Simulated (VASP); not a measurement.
# Al in VASP: further runs

Al is run at these levels: PBEsol; tasks: single point.

All numbers are computed with VASP 6.6.1; they aren't measurements. Logs are shortened: lines on timing, memory, paths and dates and some standing lists are left out, and cuts for length are marked.

## (1) The cell of the first run

The cell holds a slab with vacuum, 5 atoms: a = 4.501 Å, b = 2.756 Å, c = 11.197 Å, α = 90.00°, β = 90.00°, γ = 90.00°.

## (2) Single point, PBEsol

The input, INCAR:

```
SYSTEM = Al
ALGO = Normal
DIPOL = 0.5 0.5 0.500
EDIFF = 1E-7
ENCUT = 520
GGA = PS
IDIPOL = 3
ISIF = 2
ISMEAR = -1
LASPH = .True.
LCHARG = .False.
LDIPOL = .True.
LREAL = .False.
LWAVE = .False.
NBANDS = 16
NELM = 80
PREC = Accurate
SIGMA = 0.1
```

The input, KPOINTS:

```
k-points
0
Gamma
  4 6 1
  0 0 0
```

The input, POSCAR:

```
Al
1.0
    4.5006498094      0.0000000000      0.0000000000
    0.0000000000      2.7560738860      0.0000000000
    0.0000000000      0.0000000000     11.1969027580
Al
5
Direct
    0.0000000000      0.0000000000      0.2679312364
    0.5000000000      0.6666666667      0.3839656182
    0.0000000000      0.3333333333      0.5000000000
    0.5000000000      0.0000000000      0.6160343818
    0.0000000000      0.6666666667      0.7320687636
```

Potentials or basis: VASP PAW PBE potentials, release 64 (Al).

Launch:

```console
> cat potpaw_PBE.64/Al/POTCAR > POTCAR
> mpirun -np 1 vasp_std > vasp.out
```

OUTCAR:

```text
SYSTEM = Al
   EDIFF = 1E-7
   ENCUT = 520
   GGA = PS
   ISIF = 2
   ISMEAR = -1
   LASPH = .True.
   LREAL = .False.
   NELM = 80
   PREC = Accurate

 ion  position               nearest neighbor table
   1  0.000  0.000  0.268-   2 2.76   2 2.76   3 2.76   2 3.18   2 3.18   3 3.18
   2  0.500  0.667  0.384-   1 2.76   1 2.76   3 2.76   3 2.76   4 2.76   3 3.18   3 3.18   1 3.18
                             1 3.18   4 3.18
   3  0.000  0.333  0.500-   4 2.76   4 2.76   2 2.76   2 2.76   1 2.76   5 2.76   2 3.18   2 3.18
                             5 3.18   4 3.18   4 3.18   1 3.18
   4  0.500  0.000  0.616-   3 2.76   5 2.76   3 2.76   5 2.76   2 2.76   5 3.18   5 3.18   3 3.18
                             3 3.18   2 3.18
   5  0.000  0.667  0.732-   4 2.76   4 2.76   3 2.76   3 3.18   4 3.18   4 3.18

  LATTYP: Found a simple orthorhombic cell.
 ALAT       =     2.7560738860
 B/A-ratio  =     1.6329931619
 C/A-ratio  =     4.0626279342

  Lattice vectors:

 A1 = (   0.0000000000,  -2.7560738860,   0.0000000000)
 A2 = (   4.5006498094,   0.0000000000,   0.0000000000)
 A3 = (   0.0000000000,   0.0000000000,  11.1969027580)

Analysis of symmetry for initial positions (statically):
=====================================================================
 Subroutine PRICEL returns:
 Original cell was already a primitive cell.

 Routine SETGRP: Setting up the symmetry group for a
 simple orthorhombic supercell.

 Subroutine GETGRP returns: Found  4 space group operations
 (whereof  2 operations were pure point group operations)
 out of a pool of  8 trial point group operations.

The static configuration has the point symmetry C_1h.
 The point group associated with its full space group is C_2h.

Analysis of symmetry for dynamics (positions and initial velocities):
=====================================================================
 Subroutine PRICEL returns:
 Original cell was already a primitive cell.

 Routine SETGRP: Setting up the symmetry group for a
 simple orthorhombic supercell.

 Subroutine GETGRP returns: Found  4 space group operations
 (whereof  2 operations were pure point group operations)
 out of a pool of  8 trial point group operations.

The dynamic configuration has the point symmetry C_1h.
 The point group associated with its full space group is C_2h.

 Subroutine INISYM returns: Found  4 space group operations
 (whereof  2 operations are pure point group operations),
 and found     1 'primitive' translations

----------------------------------------------------------------------------------------

                                     Primitive cell

  volume of cell :     138.8878

  direct lattice vectors                    reciprocal lattice vectors
     4.500649809  0.000000000  0.000000000     0.222190138  0.000000000  0.000000000
     0.000000000  2.756073886  0.000000000     0.000000000  0.362834975  0.000000000
     0.000000000  0.000000000 11.196902758     0.000000000  0.000000000  0.089310412

  length of vectors
     4.500649809  2.756073886 11.196902758     0.222190138  0.362834975  0.089310412

  position of ions in fractional coordinates (direct lattice)
     0.000000000  0.000000000  0.267931236
     0.500000000  0.666666667  0.383965618
     0.000000000  0.333333333  0.500000000
     0.500000000  0.000000000  0.616034382
     0.000000000  0.666666667  0.732068764

  ion indices of the primitive-cell ions
   primitive index   ion index
                 1           1
                 2           2
                 3           3
                 4           4
                 5           5

----------------------------------------------------------------------------------------

 KPOINTS: k-points

Automatic generation of k-mesh.
 Grid dimensions read from file:
 generate k-points for:    4    6    1

 Generating k-lattice:

  Cartesian coordinates                     Fractional coordinates (reciprocal lattice)
     0.055547534  0.000000000  0.000000000     0.250000000  0.000000000  0.000000000
     0.000000000  0.060472496  0.000000000     0.000000000  0.166666667  0.000000000
     0.000000000  0.000000000  0.089310412     0.000000000  0.000000000  1.000000000

  Length of vectors
     0.055547534  0.060472496  0.089310412

  Shift w.r.t. Gamma in fractional coordinates (k-lattice)
     0.000000000  0.000000000  0.000000000

 Subroutine IBZKPT returns following result:
 ===========================================

 Found     12 irreducible k-points:

 Following reciprocal coordinates:
            Coordinates               Weight
  0.000000  0.000000  0.000000      1.000000
  0.250000  0.000000  0.000000      2.000000
  0.500000  0.000000  0.000000      1.000000
  0.000000  0.166667  0.000000      2.000000
  0.250000  0.166667  0.000000      4.000000
  0.500000  0.166667  0.000000      2.000000
  0.000000  0.333333  0.000000      2.000000
  0.250000  0.333333  0.000000      4.000000
  0.500000  0.333333  0.000000      2.000000
  0.000000  0.500000  0.000000      1.000000
  0.250000  0.500000  0.000000      2.000000
  0.500000  0.500000  0.000000      1.000000
   k-points           NKPTS =     12   k-points in BZ     NKDIM =     12   number of bands    NBANDS=     16
   number of dos      NEDOS =    301   number of ions     NIONS =      5
   total plane-waves  NPLWV =  60480
   dimension x,y,z NGX =    36 NGY =   20 NGZ =   84
   dimension x,y,z NGXF=    72 NGYF=   40 NGZF=  168
   ions per type =               5
   NGX,Y,Z   is equivalent  to a cutoff of  13.30, 12.06, 12.47 a.u.
   NGXF,Y,Z  is equivalent  to a cutoff of  26.60, 24.13, 24.94 a.u.
 SYSTEM =  Al
   PREC   = accura    normal or accurate (medium, high low for compatibility)
   ISTART =      0    job   : 0-new  1-cont  2-samecut
   ICHARG =      2    charge: 1-file 2-atom 10-const
   ISPIN  =      1    spin polarized calculation?
   LNONCOLLINEAR =      F non collinear calculations
   LSORBIT =      F    spin-orbit coupling
   LASPH  =      T    aspherical Exc in radial PAW
   ENCUT  =  520.0 eV  38.22 Ry    6.18 a.u.   8.37  5.12 20.82*2*pi/ulx,y,z
   NELM   =     80;   NELMIN=  2; NELMDL= -5     # of ELM steps
   EDIFF  = 0.1E-06   stopping-criterion for ELM
   LREAL  =      F    real-space projection
   EDIFFG = 0.1E-05   stopping-criterion for IOM
   NSW    =      0    number of steps for IOM
   IBRION =     -1    ionic relax: 0-MD 1-quasi-New 2-CG
   NFREE  =      0    steps in history (QN), initial steepest desc. (CG)
   ISIF   =      2    stress and relaxation
   ISYM   =      2    0-nonsym 1-usesym 2-fastsym
   POTIM  = 0.5000    time-step for ionic-motion
   TEBEG  =    0.0;   TEEND  =   0.0 temperature during run
   PSTRESS=    0.0 pullay stress
   NELECT =      15.0000    total number of electrons
   NUPDOWN=      -1.0000    fix difference up-down
   EMIN   =  10.00;   EMAX   =-10.00  energy-range for DOS
   EFERMI =   0.00;   METHOD = LEGACY
   ISMEAR =    -1;   SIGMA  =   0.10  broadening in eV -4-tet -1-fermi 0-gaus
   EFERMI_NEDOS =   21; number of points for ismear=-14 and -15
   IALGO  =     38    algorithm
   IMIX   =      4    mixing-type and parameters
     AMIX     =   0.40;   BMIX     =  1.00
     AMIX_MAG =   1.60;   BMIX_MAG =  1.00
  volume/ion in A,a.u.               =      27.78       187.45
  Fermi-wavevector in a.u.,A,eV,Ry     =   0.779622  1.473271  8.269757  0.607810
  Thomas-Fermi vector in A             =   1.882764
   LORBIT       =      0    0 simple, 1 ext, 2 COOP (PROOUT), +10 PAW based schemes
   GGA     = PS    functional components
   LHFCALC =     F    Hartree Fock is set to
   AEXX    =    0.0000 exact exchange contribution
   IVDW    =     0    specifies the selected vdW correction
   LEPSILON=     F    determine dielectric tensor
   LRPA    =     F    only Hartree local field effects (RPA)
 non-spin polarized calculation
  energy-cutoff  :      520.00
  volume of cell :      138.89
 maximum number of plane-waves:      3770
 NGX is ok and might be reduce to    36
   NGX = 17   NGY = 11   NGZ = 41

 dipolmoment           0.000000      0.000000     -0.000000 electrons x Angstroem

 number of electron      15.0000000 magnetization

 dipolmoment           0.000000      0.000000      0.000000 electrons x Angstroem

 Free energy of the ion-electron system (eV)
  ---------------------------------------------------
  ext. energy  EPLUGINS =         0.00000000
  ---------------------------------------------------
  free energy    TOTEN  =       -18.39325249 eV

  energy without entropy =      -18.30129647  energy(sigma->0) =      -18.34727448

 E-fermi :   3.1745     XC(G=0):  -7.4460

 val. band max:        3.0637327815   @ k =   0.0000   0.3333   0.0000
 cond. band min:       3.2293194696   @ k =   0.5000   0.5000   0.0000
 fundamental gap:      0.1655866881
 Fermi energy:         3.1744770159

 k-point     1 :       0.0000    0.0000    0.0000
  band No.  band energies     occupation
      1      -7.3803      2.00000
      2      -5.3441      2.00000
      3      -2.5798      2.00000
      4      -0.5562      2.00000
      5       0.1769      2.00000
      6       0.3429      2.00000
[... 8 lines left out ...]
     15       9.0470      0.00000
     16      10.4394      0.00000

 k-point     2 :       0.2500    0.0000    0.0000
  band No.  band energies     occupation
      1      -6.9289      2.00000
      2      -4.9182      2.00000
      3      -3.4031      2.00000
      4      -2.0414      2.00000
      5      -1.2877      2.00000
      6       0.8620      2.00000
[... 8 lines left out ...]
     15       9.1376      0.00000
     16      11.3126      0.00000

 k-point     3 :       0.5000    0.0000    0.0000
  band No.  band energies     occupation
      1      -5.6993      2.00000
      2      -5.4566      2.00000
      3      -4.0020      2.00000
      4      -3.0321      2.00000
      5      -1.3465      2.00000
      6       0.0312      2.00000
[... 8 lines left out ...]
     15       9.8870      0.00000
     16      10.0860      0.00000

 k-point     4 :       0.0000    0.1667    0.0000
  band No.  band energies     occupation
      1      -6.8418      2.00000
      2      -4.8102      2.00000
      3      -2.0519      2.00000
      4      -0.0558      2.00000
      5       0.6942      2.00000
      6       0.8584      2.00000
[... 8 lines left out ...]
     15       8.0082      0.00000
     16       8.8466      0.00000

 k-point     5 :       0.2500    0.1667    0.0000
  band No.  band energies     occupation
      1      -6.3922      2.00000
      2      -4.3861      2.00000
      3      -2.8803      2.00000
      4      -1.5143      2.00000
      5      -0.7686      2.00000
      6       1.3712      2.00000
[... 8 lines left out ...]
     15       8.2077      0.00000
     16       8.5642      0.00000

 k-point     6 :       0.5000    0.1667    0.0000
  band No.  band energies     occupation
      1      -5.1675      2.00000
      2      -4.9254      2.00000
      3      -3.4752      2.00000
      4      -2.5039      2.00000
      5      -0.8164      2.00000
      6       0.5358      2.00000
[... 8 lines left out ...]
     15       8.5211      0.00000
     16       8.7741      0.00000

 k-point     7 :       0.0000    0.3333    0.0000
  band No.  band energies     occupation
      1      -5.2390      2.00000
      2      -3.2226      2.00000
      3      -0.4884      2.00000
      4       0.9262      2.00000
      5       1.4454      2.00000
      6       2.1567      1.99992
[... 8 lines left out ...]
     15       7.5682      0.00000
     16       8.3042      0.00000

 k-point     8 :       0.2500    0.3333    0.0000
  band No.  band energies     occupation
      1      -4.7946      2.00000
      2      -2.8040      2.00000
      3      -1.3279      2.00000
      4       0.0392      2.00000
      5       0.7075      2.00000
      6       1.5176      2.00000
[... 8 lines left out ...]
     15       7.4345      0.00000
     16       7.9875      0.00000

 k-point     9 :       0.5000    0.3333    0.0000
  band No.  band energies     occupation
      1      -3.5851      2.00000
      2      -3.3447      2.00000
      3      -1.9083      2.00000
      4      -0.9430      2.00000
      5       0.7271      2.00000
      6       2.0267      1.99998
[... 8 lines left out ...]
     15       8.1846      0.00000
     16       8.4120      0.00000

 k-point    10 :       0.0000    0.5000    0.0000
  band No.  band energies     occupation
      1      -2.6657      2.00000
      2      -2.5542      2.00000
      3      -0.6342      2.00000
      4      -0.6192      2.00000
      5       1.9473      1.99999
      6       2.2129      1.99987
[... 8 lines left out ...]
     15       6.8850      0.00000
     16       7.1742      0.00000

 k-point    11 :       0.2500    0.5000    0.0000
  band No.  band energies     occupation
      1      -2.2331      2.00000
      2      -2.1186      2.00000
      3      -0.2356      2.00000
      4      -0.2305      2.00000
      5       1.2626      2.00000
      6       1.2870      2.00000
[... 8 lines left out ...]
     15       7.7736      0.00000
     16       8.0810      0.00000

 k-point    12 :       0.5000    0.5000    0.0000
  band No.  band energies     occupation
      1      -1.1479      2.00000
      2      -0.8432      2.00000
      3      -0.8287      2.00000
      4      -0.6892      2.00000
      5       0.6110      2.00000
      6       0.7309      2.00000
[... 8 lines left out ...]
     15       8.3953      0.00000
     16       8.4009      0.00000

------------------------ aborting loop because EDIFF is reached ----------------------------------------

 vacuum level on the upper side and lower side of the slab       (xc-potential included)        -1.746        -1.746

  FORCE on cell =-STRESS in cart. coord.  units (eV):
  Direction    XX          YY          ZZ          XY          YZ          ZX
  --------------------------------------------------------------------------------------
  -------------------------------------------------------------------------------------
  Total       -2.8043763      0.3527060      1.0062049      0.0000000     -0.8578235      0.0000000
  in kB      -32.3506410      4.0687355     11.6073485      0.0000000     -9.8956547      0.0000000
  external PRESSURE =      -5.5581857 kB  Pullay stress =       0.0000000 kB

 VOLUME and BASIS-vectors are now :
 -----------------------------------------------------------------------------
  energy-cutoff  :      520.00
  volume of cell :      138.89
      direct lattice vectors                 reciprocal lattice vectors
     4.500649809  0.000000000  0.000000000     0.222190138  0.000000000  0.000000000
     0.000000000  2.756073886  0.000000000     0.000000000  0.362834975  0.000000000
     0.000000000  0.000000000 11.196902758     0.000000000  0.000000000  0.089310412

 POSITION                                       TOTAL-FORCE (eV/Angst)
 -----------------------------------------------------------------------------------
      0.00000      0.00000      3.00000         0.000000      0.237676      0.054764
      2.25032      1.83738      4.29923         0.000000     -0.145625     -0.313089
      0.00000      0.91869      5.59845         0.000000     -0.000000     -0.000000
      2.25032      0.00000      6.89768         0.000000      0.145625      0.313089
      0.00000      1.83738      8.19690         0.000000     -0.237676     -0.054764
 -----------------------------------------------------------------------------------
    total drift:                               -0.000000     -0.000004      0.000000

  FREE ENERGIE OF THE ION-ELECTRON SYSTEM (eV)
  ---------------------------------------------------
  free  energy   TOTEN  =       -18.3932524892 eV

  energy  without entropy=      -18.3012964718  energy(sigma->0) =      -18.34727448

 vacuum level on the upper side and lower side of the slab         5.434         5.434
```

Wall time 30 s (1 thread of AMD EPYC 7R13, shared host); peak memory 0.2 GiB.

What came out:

| Quantity | Value |
| --- | --- |
| Free energy | -18.3933 eV |
| Largest force | 0.345 eV/Å |
| Band gap on the k mesh | zero (an odd number of electrons rules out a gap without spin polarisation) |

Forces in eV/Å, atoms in the order of the input:
```
Al   0.000  0.238  0.055
Al   0.000 -0.146 -0.313
Al   0.000  0.000  0.000
Al   0.000  0.146  0.313
Al   0.000 -0.238 -0.055
```

Levels at points of the mesh, in eV from the Fermi level:
| k point | band 3 | band 4 | band 5 | band 6 | band 7 | band 8 | band 9 | band 10 | band 11 | band 12 |
| --- | --- | --- | --- | --- | --- | --- | --- | --- | --- | --- |
| (0.00, 0.00, 0.00) | -5.75 | -3.73 | -3.00 | -2.83 | -1.79 | -0.74 | -0.40 | 1.05 | 2.43 | 3.67 |
| (0.50, 0.00, 0.00) | -7.18 | -6.21 | -4.52 | -3.14 | -1.86 | 0.67 | 1.04 | 3.12 | 5.04 | 5.04 |
| (0.00, 0.50, 0.00) | -3.81 | -3.79 | -1.23 | -0.96 | 0.72 | 0.79 | 1.25 | 1.70 | 1.81 | 1.98 |
| (0.50, 0.50, 0.00) | -4.00 | -3.86 | -2.56 | -2.44 | -1.54 | -1.43 | 0.05 | 0.34 | 0.97 | 1.96 |

Caveat: the k points lie up to 0.38 Å⁻¹ apart, too coarse for converged energies and pressures of a metal; the PAW data sets were made with another functional, which shifts forces and pressure a little.

## (3) Single point, PBEsol

This run uses another cell than the first one.

The input, INCAR:

```
SYSTEM = Al
ALGO     = Normal         ! electronic algorithm
DIPOL    = 0.5 0.5 0.500
EDIFF    = 1E-6           ! SCF threshold, eV
ENCUT    = 520            ! plane-wave cutoff, eV
GGA      = PS             ! functional
IDIPOL   = 3            
ISIF     = 2              ! what is computed and relaxed
ISMEAR   = -1             ! smearing method
LASPH    = .TRUE.         ! aspherical terms in the spheres
LCHARG   = .FALSE.        ! write CHGCAR
LDIPOL   = .TRUE.       
LREAL    = .FALSE.        ! projectors in reciprocal space
LWAVE    = .FALSE.        ! write WAVECAR
NBANDS   = 16             ! bands
NELM     = 100            ! most SCF steps
PREC     = Accurate       ! precision mode
SIGMA    = 0.1            ! smearing width, eV
```

The input, KPOINTS:

```
k-points
0
G
  4 6 1
  0 0 0
```

The input, POSCAR:

```
Al
1.0
    4.5006498094      0.0000000000      0.0000000000
    0.0000000000      2.7560738860      0.0000000000
    0.0000000000      0.0000000000     13.1969027580
Al
5
Direct
    0.0000000000      0.0000000000      0.3031014226
    0.5000000000      0.6666666667      0.4015507113
    0.0000000000      0.3333333333      0.5000000000
    0.5000000000      0.0000000000      0.5984492887
    0.0000000000      0.6666666667      0.6968985774
```

Potentials or basis: VASP PAW PBE potentials, release 64 (Al).

Launch:

```console
> cat potpaw_PBE.64/Al/POTCAR > POTCAR
> mpirun -np 1 vasp_std > vasp.out
```

Wall time 35 s (1 thread of AMD EPYC 7R13, shared host); peak memory 0.21 GiB.

The run converged. Its results:

| Item | Value |
| --- | --- |
| Free energy | -18.4281 eV |
| Largest force | 0.356 eV/Å |
| Band gap on the k mesh | zero (an odd number of electrons rules out a gap without spin polarisation) |

Forces on the atoms (eV/Å):
```
Al   0.000  0.233  0.061
Al   0.000 -0.146 -0.324
Al   0.000  0.000  0.000
Al   0.000  0.146  0.324
Al   0.000 -0.233 -0.061
```

Levels at points of the mesh, in eV from the Fermi level:
```tsv
k point	band 4	band 5	band 6	band 7	band 8	band 9	band 10	band 11
(0.00, 0.00, 0.00)	-3.74	-3.00	-2.89	-1.80	-0.75	-0.27	1.05	2.47
(0.50, 0.00, 0.00)	-6.21	-4.51	-3.15	-1.91	0.61	1.20	3.32	4.50
(0.00, 0.50, 0.00)	-3.80	-1.22	-0.96	0.72	0.79	1.24	1.67	1.77
(0.50, 0.50, 0.00)	-3.87	-2.57	-2.45	-1.55	-1.44	0.06	0.34	0.97
```

Caveat: the k points lie up to 0.38 Å⁻¹ apart, too coarse for converged energies and pressures of a metal; the PAW data sets were made with another functional, which shifts forces and pressure a little.

[end of part 1 of 2]

The «fundamental gap» in VASP's log is the distance between the sampled levels on either side of the Fermi energy, which even a metal has on a finite mesh.

A second look at the settings:

There is a warning in the output of one of the VASP runs behind these results (Al, PBEsol, 4×6×1 mesh):

```
The minimum charge density times volume of the cell along the axis
of the dipole correction is larger 1E-1, which could mean that your
workfunction is not accurate as there is no field free region in
your cell. Please consider either increasing the size of your cell
along the dipole correction (vacuum dimension) or perhaps
increasing the precision of your calculation.
```

The vacuum is too thin. The density hasn't died away where the dipole correction puts its step in the potential, so the correction isn't reliable.

The run was repeated with 8 Å more vacuum around the slab, and nothing else changed.

The warning no longer appears.

|  | first run | second run |
| --- | --- | --- |
| energy per atom, σ → 0 (eV) | -3.6695 | -3.6774 |
| largest force on an atom (eV/Å) | 0.345 | 0.357 |

With the change the energy per atom falls by 0.0079 eV. As far as this setting goes, the second run's values are the better ones. The other settings are as before, and weren't tested. The second run is a new one, and none of those above.

Both runs used VASP 6.6.1, the later one in a build with local bug fixes that don't change this comparison. The second took 57 s on one core of an Intel Xeon Platinum 8375C, on a shared host.
